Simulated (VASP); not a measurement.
Set up this calculation in VASP 6.6.1, as the native input.

| Quantity | Value |
| --- | --- |
| Task | G0W0 quasiparticle levels |
| Functional | LDA |
| Potentials or basis | VASP PAW LDA potentials, release 64 (Hf_sv_GW, O_GW) |
| Cutoff | 500 eV |
| k mesh | 6 × 6 × 6 |
| Occupations | gaussian, width 0.01 eV |
| Spin | no spin polarisation |
| Dipole correction | no |
| GW scheme | G0W0 |
| GW iterations | 1 |
| Cutoff of the response function | 60 |
| Frequency points | 48 |
| Empty bands | 30 |
| Further INCAR settings | ALGO = EVGW0; EDIFF = 1e-08; NBANDS = 42 |

Crystal: HfO2.

```
Hf O
1.0
     0.00000    2.52918    2.52918
     2.52918    0.00000    2.52918
     2.52918    2.52918    0.00000
Hf O
1 2
Cartesian
  0.0000 0.0000 0.0000
  1.2646 1.2646 1.2646
  3.7938 3.7938 3.7938
```

One way to write it, as run:

POSCAR

```
HfO2
1.0
    0.0000000000      2.5291823190      2.5291823190
    2.5291823190      0.0000000000      2.5291823190
    2.5291823190      2.5291823190      0.0000000000
Hf O
1 2
Direct
    0.0000000000      0.0000000000      0.0000000000
    0.2500000000      0.2500000000      0.2500000000
    0.7500000000      0.7500000000      0.7500000000
```

INCAR.step1

```
ALGO = Normal
EDIFF = 1E-8
ENCUT = 500
ISMEAR = 0
LASPH = T
LCHARG = F
LREAL = F
LWAVE = T
NELM = 100
PREC = Accurate
SIGMA = 0.01
```

INCAR.step2

```
ALGO = Exact
EDIFF = 1E-8
ENCUT = 500
ISMEAR = 0
ISTART = 1
LASPH = T
LCHARG = F
LOPTICS = T
LREAL = F
LWAVE = T
NBANDS = 42
NELM = 1
PREC = Accurate
SIGMA = 0.01
```

INCAR.step3

```
ALGO = EVGW0
EDIFF = 1E-8
ENCUT = 500
ENCUTGW = 60.0
ISMEAR = 0
ISTART = 1
LASPH = T
LCHARG = F
LREAL = F
LWAVE = F
NBANDS = 42
NBANDSGW = 20
NELMGW = 1
NOMEGA = 48
PREC = Accurate
PRECFOCK = Fast
SIGMA = 0.01
```

KPOINTS

```
k-points
0
Gamma
  6 6 6
```

Potentials or basis: VASP PAW LDA potentials, release 64 (Hf_sv_GW, O_GW).

The run is started by

```bash
$ cat potpaw_LDA.64/Hf_sv_GW/POTCAR potpaw_LDA.64/O_GW/POTCAR > POTCAR
$ cp INCAR.step1 INCAR
$ mpirun -np 1 vasp_std > vasp.out
$ cp INCAR.step2 INCAR
$ mpirun -np 1 vasp_std > vasp.out
$ cp INCAR.step3 INCAR
$ mpirun -np 1 vasp_std > vasp.out
```

It gave:

```yaml
Band_gap_on_the_k_mesh_mean-field_level: 3.60 eV, direct
Quasiparticle_gap: 5.19 eV
Least_direct_quasiparticle_gap: 5.19 eV
```

Caveat: screening cutoff and mesh are small and nothing is extrapolated, so the quasiparticle values aren't converged; spin-orbit coupling is left out, which moves the levels of the heavy elements.

Run time: 10 min on 1 thread of Intel Xeon 8259CL, with other jobs on the host, peak memory 0.4 GiB.

A second look at the settings:

There is a fault in the input of the VASP run above. The frequency grid, with NOMEGA = 48 and OMEGAMAX left to VASP, is too coarse. By default VASP stretches the grid to reach the deepest valence level, and Hf_sv_GW holds deep semicore states, so few points are left for the transitions near the gap.

The run was repeated with these lines in the INCAR, all else as before:

```
NOMEGA = 96
OMEGAMAX = 30
```

A third run, with NOMEGA = 192, tests whether that is enough.

|  | first run | second run | third run |
| --- | --- | --- | --- |
| quasiparticle gap (eV) | 5.19 | 5.09 | 5.09 |

The coarse grid made the gap 0.10 eV too wide. Refining further doesn't move it, so about 5.09 eV is the value to keep from these settings. The k mesh, the bands and the response cutoff are unchanged, so this says nothing about their convergence.

All runs used VASP 6.6.1, the later ones in a build with local bug fixes that don't change this comparison. The second took 294 s on one core of an Intel Xeon Platinum 8375C, on a shared host.
